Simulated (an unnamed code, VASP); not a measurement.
## PtS2: VASP beside the unnamed code

One calculation is typed for both programs; each brings its own data sets. How far apart do they land? The structure shown is the start of the unnamed-code relaxation below; VASP solves that cell, so the two are compared at the walk's first step.

Program: the unnamed code. Level of theory: plane waves, with VASP 6.6.1 beside it; single point at PBE. Results are calculated unless marked as measured.

**1. Starting point**

The cell holds 3 atoms: 1 Pt and 2 S. Its edges and angles: a = 3.457 Å, b = 3.457 Å, c = 28.499 Å, α = 90.0°, β = 90.0°, γ = 120.0°. Vacuum lies along c. The height across the vacuum is the one that the program set for its solve, not the one typed.

**2. The unnamed code: relaxation, PBE**

The unnamed code runs on its default PAW (the set named soft_2) files.

The two programs are compared at the cell with which this relaxation starts, whose forces are those of its first step.

Contents of input.yaml:

```yaml
crystal:
  lattice:
    - [3.45658511, 0.0, 0.0]
    - [-1.72829255, 2.99349051, 0.0]
    - [0.0, 0.0, 18.531]
  atoms:
    - { symbol: Pt, position: [0.33333333, 0.66666667, 0.5] }
    - { symbol: S, position: [0.0, 0.0, 0.5633871] }
    - { symbol: S, position: [0.66666667, 0.33333333, 0.4366129] }
  periodic: [true, true, false]
kpoints:
  mp_grid: { grid: [9, 9, 1] }
scf:
  occupations: { method: fermi_dirac, width: 0.05 }
hamiltonian:
  xc: pbe
  pseudopotentials: { kind: paw }
output:
  forces: true
  stress: true
relax:
  f_tol: 0.02
  max_steps: 40
  cell: {}
```

Command:

```console
dft run input.yaml --threads 4 --pin off --max-ram 8192MiB --backend cpu --events-out ev --progress --plain --runs-dir out
```

Some long numbers in the logs are rounded to 6 decimals here.

Log:

```text
Warning: crystal.periodic: the lattice vector that does not repeat stood 0.000° off the slab's normal, 18.531 Å along it as the deck builds it. The run solves the slab on a vector along the normal, 28.499 Å long, with every atom where it was (on the deck's vector they left 16.18 Å outside them, and the widest stretch free of ions among them is 1.17 Å). A fractional position that the run reports is one of the run's ce [...]
crystal.periodic: the lattice vector that does not repeat stood 0.000° off the slab's normal, 18.531 Å along it as the deck builds it. The run solves the slab on a vector along the normal, 28.499 Å long, with every atom where it was (on the deck's vector they left 16.18 Å outside them, and the widest stretch free of ions among them is 1.17 Å). A fractional position that the run reports is one of the run's cell, which [...]
Engine: dft, aarch64-unknown-linux-gnu
Pseudopotentials: kind: paw
Pseudopotential: Pt, paw, valence charge 18, recommended cutoff 420 eV (normal), Pt.paw
Pseudopotential: S, paw, valence charge 6, recommended cutoff 420 eV (normal), S.paw
Functional definition: PBE
  parameter kappa = 0.804
  parameter beta = 0.066725
  exchange = pbe_x(kappa = kappa, mu = beta*pi^2/3)
  correlation = pbe_c(beta = beta)
Crystal: 3 atoms, lattice volume = 294.881 Å³
Basis set: ecut = 420 eV, 5753 PW (Γ), exchange–correlation on 48×48×384 points (8 copies of the dense FFT grid, shifted against one another)
Bands: 19, of which v1, the nominal top of the filled ones, is band 15 counted from 1 (14 counted from 0)
Symmetry: 12 space group operations
Space group: P-3m1 (ITA 164), of the structure as read, at distance tolerance 6.7e-5 Å
k-points: 12 of 81
Non-local potential: Pt, projectors of the file, l = 0: 3, l = 1: 2, l = 2: 2, l = 3: 1
Non-local potential: S, projectors of the file, l = 0: 2, l = 1: 2, l = 2: 2
PAW form: soft (Blöchl's): semilocal exchange-correlation on the pseudo side does not see the compensation charge
PAW one-centre angular grid: Pt, 590 points (default); XC on 64 Gauss nodes
PAW one-centre angular grid: S, 110 points (default); XC on 64 Gauss nodes
Initial density: superposition of atomic densities (neutral atoms: chi_scale 0, normalization atom), corrected by the library's trained network
Initial wavefunctions: pseudopotential atomic-orbital guess
Functional: x = pbe(κ = 0.804, μ = 0.219515), c = pbe(β = 0.066725)
SCF iter   1: F=—  HF=-14327.952892 eV  |F-HF|=—  |Δ(HF+E_count)|=         —  Δρ=1.36e-3  dr2=5.84e-3  ethr=1.77e-3  ⟨swp⟩=13.8  Hψ=2182  notcnv=0
preconditioner: auto → none  [insulator: Δε(μ)=1.993 eV  Ē_g=9.942 eV  σ=0.050 eV  W_gap=1.00  n_scr=16 (ndim 8)  ℏωp=10.1 eV  f_vac=0.784  D(μ)=0.00/eV (n_scr^D=0)  ε∞_Penn≈2.0]
SCF iter   2: F=—  HF=-14327.951605 eV  |F-HF|=—  |Δ(HF+E_count)|=   1.29e-3  Δρ=6.59e-4  dr2=1.10e-3  ethr=1.95e-5  ⟨swp⟩=3.8  Hψ=724  notcnv=0
[...]
Initial density: handed on by an earlier stage of this run
Initial wavefunctions: those handed on with the density
iter 1 solved again at ethr=2.65e-4 eV; its pass at ethr=3.10e-3 eV (dr2=7.96e-2 eV) is discarded
SCF iter   1: F=—  HF=-14328.262745 eV  |F-HF|=—  |Δ(HF+E_count)|=         —  Δρ=4.38e-3  dr2=8.01e-2  ethr=2.65e-4  ⟨swp⟩=2.1  Hψ=1949  notcnv=0
preconditioner: auto → none  [insulator: Δε(μ)=1.791 eV  Ē_g=9.265 eV  σ=0.050 eV  W_gap=1.00  n_scr=16 (ndim 8)  ℏωp=9.9 eV  f_vac=0.781  D(μ)=0.00/eV (n_scr^D=0)  ε∞_Penn≈2.1]
SCF iter   2: F=—  HF=-14328.270254 eV  |F-HF|=—  |Δ(HF+E_count)|=   7.51e-3  Δρ=4.84e-3  dr2=1.34e-1  ethr=2.65e-4  ⟨swp⟩=3.1  Hψ=446  notcnv=0
SCF iter   3: F=—  HF=-14328.246817 eV  |F-HF|=—  |Δ(HF+E_count)|=   2.34e-2  Δρ=1.36e-3  dr2=2.70e-3  ethr=2.65e-4  ⟨swp⟩=3.5  Hψ=543  notcnv=0
SCF iter   4: F=—  HF=-14328.246971 eV  |F-HF|=—  |Δ(HF+E_count)|=   1.53e-4  Δρ=3.58e-4  dr2=2.09e-4  ethr=8.99e-6  ⟨swp⟩=3.8  Hψ=595  notcnv=0
SCF iter   5: F=—  HF=-14328.247155 eV  |F-HF|=—  |Δ(HF+E_count)|=   1.84e-4  Δρ=8.70e-5  dr2=1.89e-5  ethr=6.97e-7  ⟨swp⟩=3.3  Hψ=474  notcnv=0
SCF iter   6: F=—  HF=-14328.247156 eV  |F-HF|=—  |Δ(HF+E_count)|=   9.95e-7  Δρ=2.10e-5  dr2=6.80e-7  ethr=6.28e-8  ⟨swp⟩=2.7  Hψ=409  notcnv=0
SCF iter   7: F=-14328.247156 eV  HF=-14328.247156 eV  |F-HF|=6.90e-9  |Δ(HF+E_count)|=   2.53e-8  Δρ=6.23e-6  dr2=7.06e-8  ethr=1.00e-9  ⟨swp⟩=7.5  Hψ=1196  notcnv=0
SCF 2 converged in 7 iterations: F = -14328.247156 eV  dr2 = 7.06e-8
relax step   2: F+E_penalty+E_count = -14328.24715612 eV  Δ(F+E_penalty+E_count) = -2.951e-1 eV  max|allowed force component| = 8.969e-2 eV/Å  Δτ_max = 0.0760 Å  P = +0.587 N/m  Ω = 310.744 Å³  energy of the carried Pulay correction = -6.348e-4 eV  fix = [c, alpha, beta]  reactions: c +0.000 N/m  (7 SCF iters, dr2 threshold 3.00e-7 eV, accepted)
[...]
relax step   3: F+E_penalty+E_count = -14328.25197879 eV  Δ(F+E_penalty+E_count) = -4.823e-3 eV  max|allowed force component| = 1.077e-2 eV/Å  Δτ_max = 0.0227 Å  P = +0.056 N/m  Ω = 315.336 Å³  energy of the carried Pulay correction = -8.124e-4 eV  fix = [c, alpha, beta]  reactions: c +0.000 N/m  (7 SCF iters, dr2 threshold 3.00e-7 eV, accepted)
[...]
relax step   4: F+E_penalty+E_count = -14328.25198698 eV  Δ(F+E_penalty+E_count) = -8.194e-6 eV  max|allowed force component| = 2.089e-3 eV/Å  Δτ_max = 0.0003 Å  P = +0.009 N/m  Ω = 315.460 Å³  energy of the carried Pulay correction = -8.171e-4 eV  fix = [c, alpha, beta]  reactions: c +0.000 N/m  (5 SCF iters, dr2 threshold 5.20e-9 eV, accepted)
[...]
relax step   5: F+E_penalty+E_count = -14328.25272169 eV  Δ(F+E_penalty+E_count) = -7.347e-4 eV  max|allowed force component| = 1.676e-3 eV/Å  Δτ_max = 0.0000 Å  P = +0.009 N/m  Ω = 315.460 Å³  fix = [c, alpha, beta]  reactions: c +0.000 N/m  stress off target by 9.07e-3 N/m on what of the cell is left free  SCF on the basis re-selected at this cell (its energy is not comparable with the rows above)  (7 SCF iters)
basis re-selected at this cell: Δ(F+E_penalty+E_count) = -7.347e-4 eV, ΔP = -0.000 N/m vs the last step (what re-selecting the basis moved, of the pressure what is left beyond the Pulay correction that the steps carried, after the strain that the cell walked since its last selection, with what the two solves' SCF thresholds leave and, on support functions, any second-order correction that the steps lacked; it is no m [...]
SCF converged after 7 iterations
Free energy (F): -14328.252722 eV
Harris-Foulkes:  -14328.252722 eV  (|F-HF|=7.58e-9)
Internal energy: -14328.252722 eV  (E = F + TS)
E sigma→0 (E₀):  -14328.252722 eV
Fermi energy:    -5.465815 eV
--- Per-component energies (eV) ---
  E_band       = -806.864775
  E_kinetic    = 848.609466
  E_local      = -47038.515034  (includes V_loc(G=0)·N_el)
  E_nonlocal   = 255.091637
  E_hartree    = 22951.071683
  E_xc         = -455.215366
  E_vxc        = -476.652788  (∫ρ·V_xc dr)
  E_paw        = -10653.782992  (= ΣΔE_a)
  E_vpaw       = -297.541649  (= ΣTr[D̂ρ^β])
  E_aug_tail   = 0.000191  (compensation charges beyond the density's cutoff)
  E_ewald      = 19764.487693
  E_smearing   = -0.000000  (= −TS)
  E_closure    = -0.000000  (closes the sum)
  Σ components = -14328.252722   (vs F -14328.252722, Δ=0.00e0)
--- Forces (eV/Å), atoms counted from 1 ---
  atom   1  Pt    -0.00000000    -0.00000000     0.00000000
  atom   2  S      0.00000000     0.00000000     0.00167553
  atom   3  S     -0.00000000    -0.00000000    -0.00167553
  max |Σ_I F_I| component: 6.94e-18 eV/Å
--- 2D stress c σ (N/m, compression-positive) ---
        0.009074       0.000000      -0.000000
        0.000000       0.009074      -0.000000
       -0.000000      -0.000000       0.000000
  P = ½ c Tr σ = 0.0091 N/m
--- Relaxed structure (4 steps of the walk, 4 accepted, 1 SCFs on fresh bases) ---
  F+E_penalty+E_count = -14328.25272169 eV   max|allowed force component| = 1.676e-3 eV/Å   (the final SCF, on the basis selected at the relaxed cell)
  cell:  # Å, volume = 315.4600 Å³
    - [3.575163, -2.9857807140767452e-9, 0]
    - [-1.787581, 3.096182, 0]
    - [0, 0, 28.4985054004]
  atoms:
    - { symbol: Pt, position: [0.333333, 0.666667, 0.325122] }
    - { symbol: S, position: [1.3255646723623885e-18, 6.627823361811933e-19, 0.368221] }
    - { symbol: S, position: [0.666667, 0.333333, 0.282024] }
```

It took 5.9 s on 4 threads of Arm Neoverse V1, shared host; peak memory 0.57 GiB.

**3. VASP: single point, PBE, start cell**

The same cell, functional, mesh and smearing now go to VASP, with its own data sets.

Lines of VASP's logs that name or quote its potential files are left out.

Contents of INCAR:

```
SYSTEM = PtS2
PREC = Accurate
ENCUT = 400
EDIFF = 1E-06
NELM = 120
ISMEAR = -1
SIGMA = 0.05
LREAL = .FALSE.
ALGO = Normal
GGA = PE
NBANDS = 17
LASPH = .TRUE.
LORBIT = 11
LWAVE = .FALSE.
LCHARG = .FALSE.
ISIF = 2
LDIPOL = .TRUE.
IDIPOL = 3
DIPOL = 0.5 0.5 0.325
LVHAR = .TRUE.
GGA_COMPAT = .FALSE.
EFERMI = MIDGAP
NELMDL = -8
KPAR = 2
```

Contents of POSCAR:

```
PtS2
1.0
    3.4565850000      0.0000000000      0.0000000000
   -1.7282930000      2.9934910000      0.0000000000
    0.0000000000      0.0000000000     28.4985050000
Pt S
1 2
Direct
    0.3333333184      0.6666664440      0.3251223178
    0.0000000000      0.0000000000      0.3663394273
    0.6666668039      0.3333332220      0.2839052084
```

Contents of KPOINTS:

```
Automatic mesh
0
Gamma
9 9 1
0 0 0
```

The projector-augmented-wave data sets are Pt and S (PBE family, release 64).

Command:

```console
mpirun -np 2 vasp_std
```

Log:

```text
[banner, memory and clock lines left out]
running    2 mpi-ranks, on    1 nodes
 distrk:  each k-point on    1 cores,    2 groups
 distr:  one band on    1 cores,    1 groups

 POSCAR found type information on POSCAR PtS
 POSCAR found :  2 types and       3 ions
 LDA part: xc-table for (Slater+PW92), standard interpolation
 POSCAR, INCAR and KPOINTS ok, starting setup
 FFT: planning ... GRIDC
 FFT: planning ... GRID_SOFT
 FFT: planning ... GRID
 WAVECAR not read
 entering main loop
       N       E                     dE             d eps       ncg     rms          rms(c)
DAV:   1     0.169405845103E+03    0.16941E+03   -0.62557E+03   408   0.746E+02
DAV:   2     0.191955949933E+01   -0.16749E+03   -0.15779E+03   681   0.162E+02
DAV:   3    -0.162986382842E+02   -0.18218E+02   -0.18124E+02   536   0.689E+01
DAV:   4    -0.165829281901E+02   -0.28429E+00   -0.28384E+00   582   0.104E+01
DAV:   5    -0.165885663762E+02   -0.56382E-02   -0.56360E-02   573   0.138E+00
DAV:   6    -0.165887951623E+02   -0.22879E-03   -0.22878E-03   636   0.259E-01
DAV:   7    -0.165887995020E+02   -0.43397E-05   -0.43396E-05   613   0.290E-02
DAV:   8    -0.165887997507E+02   -0.24873E-06   -0.24920E-06   550   0.609E-03    0.216E+01
DAV:   9    -0.153424414512E+02    0.12464E+01   -0.72969E+00   475   0.250E+01    0.131E+01
DAV:  10    -0.152540980420E+02    0.88343E-01   -0.18345E+00   456   0.134E+01    0.494E+00
DAV:  11    -0.151761924503E+02    0.77906E-01   -0.15857E-01   467   0.431E+00    0.993E-01
DAV:  12    -0.151729972514E+02    0.31952E-02   -0.38477E-02   480   0.161E+00    0.280E-01
DAV:  13    -0.151732501537E+02   -0.25290E-03   -0.21948E-03   577   0.313E-01    0.379E-01
DAV:  14    -0.151732753580E+02   -0.25204E-04   -0.10754E-03   510   0.309E-01    0.360E-01
DAV:  15    -0.151733172698E+02   -0.41912E-04   -0.25313E-04   538   0.132E-01    0.278E-01
DAV:  16    -0.151732994081E+02    0.17862E-04   -0.12953E-05   579   0.264E-02    0.250E-01
DAV:  17    -0.151732802820E+02    0.19126E-04   -0.20633E-05   519   0.230E-02    0.193E-01
DAV:  18    -0.151732682764E+02    0.12006E-04   -0.11904E-05   539   0.207E-02    0.148E-01
DAV:  19    -0.151732585467E+02    0.97297E-05   -0.18935E-05   494   0.207E-02    0.870E-02
DAV:  20    -0.151732581900E+02    0.35669E-06   -0.16730E-05   510   0.197E-02    0.329E-02
DAV:  21    -0.151732618506E+02   -0.36605E-05   -0.71954E-06   493   0.126E-02    0.364E-03
DAV:  22    -0.151732629467E+02   -0.10962E-05   -0.18148E-07   451   0.293E-03    0.409E-03
DAV:  23    -0.151732632879E+02   -0.34117E-06   -0.68611E-08   467   0.155E-03
   1 F= -.15173263E+02 E0= -.15173263E+02  d E =-.120515E-08
```

From OUTCAR (step 3):

```text
ion  position               nearest neighbor table
   1  0.333  0.667  0.325-   3 2.32   2 2.32   2 2.32   3 2.32   3 2.32   2 2.32
   2  0.000  0.000  0.366-   1 2.32   1 2.32   1 2.32
   3  0.667  0.333  0.284-   1 2.32   1 2.32   1 2.32

  LATTYP: Found a hexagonal cell.
 ALAT       =     3.4565850000
 C/A-ratio  =     8.2446996096

 Subroutine GETGRP returns: Found 12 space group operations
 (whereof  6 operations were pure point group operations)

The static configuration has the point symmetry C_3v.
 The point group associated with its full space group is D_3d.

 Found     12 irreducible k-points:

   k-points           NKPTS =     12   k-points in BZ     NKDIM =     12   number of bands    NBANDS=     17

   dimension x,y,z NGX =    24 NGY =   24 NGZ =  192
   dimension x,y,z NGXF=    48 NGYF=   48 NGZF=  384

   ENCUT  =  400.0 eV  29.40 Ry    5.42 a.u.   5.64  5.64 46.47*2*pi/ulx,y,z

   NELECT =      22.0000    total number of electrons

 k-points in reciprocal lattice and weights: Automatic mesh
   0.00000000  0.00000000  0.00000000       0.012
   0.11111111  0.00000000  0.00000000       0.074
   0.22222222  0.00000000  0.00000000       0.074
   0.33333333  0.00000000  0.00000000       0.074
   0.44444444  0.00000000  0.00000000       0.074
   0.11111111  0.11111111  0.00000000       0.074
   0.22222222  0.11111111  0.00000000       0.148
   0.33333333  0.11111111  0.00000000       0.148
   0.44444444  0.11111111  0.00000000       0.074
   0.22222222  0.22222222  0.00000000       0.074
   0.33333333  0.22222222  0.00000000       0.148
   0.33333333  0.33333333  0.00000000       0.025

 dipolmoment           0.000000      0.000000     -0.000001 electrons x Angstroem

 average (electrostatic) potential at core
       1 -78.4901       2 -95.2761       3 -95.2761

 E-fermi :  -3.0020

 k-point     1 :       0.0000    0.0000    0.0000
  band No.  band energies     occupation
    ...
      7      -7.3627      2.00000
      8      -4.8222      2.00000
      9      -4.7590      2.00000
     10      -4.3153      2.00000
     11      -4.3153      2.00000
     12      -0.3138      0.00000
     13      -0.3138      0.00000
     14       1.5525      0.00000
     15       1.5783      0.00000
     16       2.2810      0.00000
    ...

 k-point     2 :       0.1111    0.0000    0.0000
  band No.  band energies     occupation
    ...
      7      -7.4927      2.00000
      8      -5.4396      2.00000
      9      -4.5495      2.00000
     10      -4.2426      2.00000
     11      -4.0302      2.00000
     12      -1.1368      0.00000
     13      -0.5655      0.00000
     14       1.8500      0.00000
     15       1.9243      0.00000
     16       2.4967      0.00000
    ...

 k-point     3 :       0.2222    0.0000    0.0000
  band No.  band energies     occupation
    ...
      7      -7.6734      2.00000
      8      -6.1153      2.00000
      9      -4.3538      2.00000
     10      -4.2623      2.00000
     11      -4.1239      2.00000
     12      -2.0260      0.00000
     13      -0.8562      0.00000
     14       2.3659      0.00000
     15       2.5906      0.00000
     16       2.8700      0.00000
    ...

  Total        6.3284489      6.3284514      4.1049455     -0.0000011      0.0000000      0.0000000
  in kB       34.3843315     34.3843448     22.3033810     -0.0000057      0.0000000      0.0000000
  external PRESSURE =      30.3573525 kB  Pullay stress =       0.0000000 kB

  energy-cutoff  :      400.00
  volume of cell :      294.88
      direct lattice vectors                 reciprocal lattice vectors
     3.456585000  0.000000000  0.000000000     0.289302881  0.167029112  0.000000000
    -1.728293000  2.993491000  0.000000000     0.000000000  0.334058128  0.000000000
     0.000000000  0.000000000 28.498505000     0.000000000  0.000000000  0.035089560

 POSITION                                       TOTAL-FORCE (eV/Angst)
 -----------------------------------------------------------------------------------
     -0.00000      1.99566      9.26550        -0.000000      0.000000      0.000000
      0.00000      0.00000     10.44013         0.000000     -0.000000      1.758149
      1.72829      0.99783      8.09087        -0.000000     -0.000000     -1.758149
 -----------------------------------------------------------------------------------
    total drift:                               -0.000385      0.000294     -0.000023

  FREE ENERGIE OF THE ION-ELECTRON SYSTEM (eV)
  ---------------------------------------------------
  free  energy   TOTEN  =       -15.1732632879 eV

  energy  without entropy=      -15.1732632867  energy(sigma->0) =      -15.17326329

 vacuum level on the upper side and lower side of the slab         2.280         2.280

 total charge
# of ion       s       p       d       tot
------------------------------------------
    1        0.755   0.935   8.066   9.756
    2        1.355   2.339   0.000   3.694
    3        1.355   2.339   0.000   3.694
--------------------------------------------------
tot          3.465   5.613   8.066  17.144

[... 3 further parts left out ...]
```

**4. Comparison**

Known differences besides the potentials themselves: the unnamed code cuts the interaction across the vacuum, VASP repeats the sheet with a dipole correction; the data sets hold 30 valence electrons in the unnamed code (on its default PAW (the set named soft_2) files) and 22 in VASP; the cutoff is 420 eV in the unnamed code and 400 eV in VASP. Total energies have different zeros and are not compared.

Forces (eV/Å; atoms numbered as in POSCAR):

```
atom       unnamed x, y, z          VASP x, y, z
 Pt1   0.000, 0.000, 0.000   0.000, 0.000, 0.000
  S2   0.000, 0.000, 1.808   0.000, 0.000, 1.758
  S3  0.000, 0.000, -1.808  0.000, 0.000, -1.758
```

The forces differ by 23 meV/Å r.m.s., which is 2.8 % of the r.m.s. force of 0.829 eV/Å (both taken over all components). With vacuum in the cell, a pressure given here is an average over mostly empty space and none of the material.

**5. What came out**

```json
{"r.m.s. force difference (single point, PBE, start cell)": "2.8 % of the r.m.s. force"}
```

In words: The r.m.s. force difference is 2.8 % of the r.m.s. force (single point, PBE, start cell), within the 3 % picked in this series as the mark of a large difference. The data sets hold unlike numbers of valence electrons (30 in the unnamed code and 22 in VASP), so part of the differences comes from the potentials. 2 further runs of this series are not shown here. How closely two codes agree says nothing of how well the functional describes the real material.

[Lines on the potential files, build, host, timing and source positions are cut from VASP's logs without a mark.]

[Logs are printed without paths, hosts, clocks, repeated set-up lines and the standing remarks that a program may print on its own settings, such as how far it seeks lower states.]

[Hosts, paths, dates, database ids (printed as entryN), source tags and the programs' standing remarks are cut or masked in the printed files.]
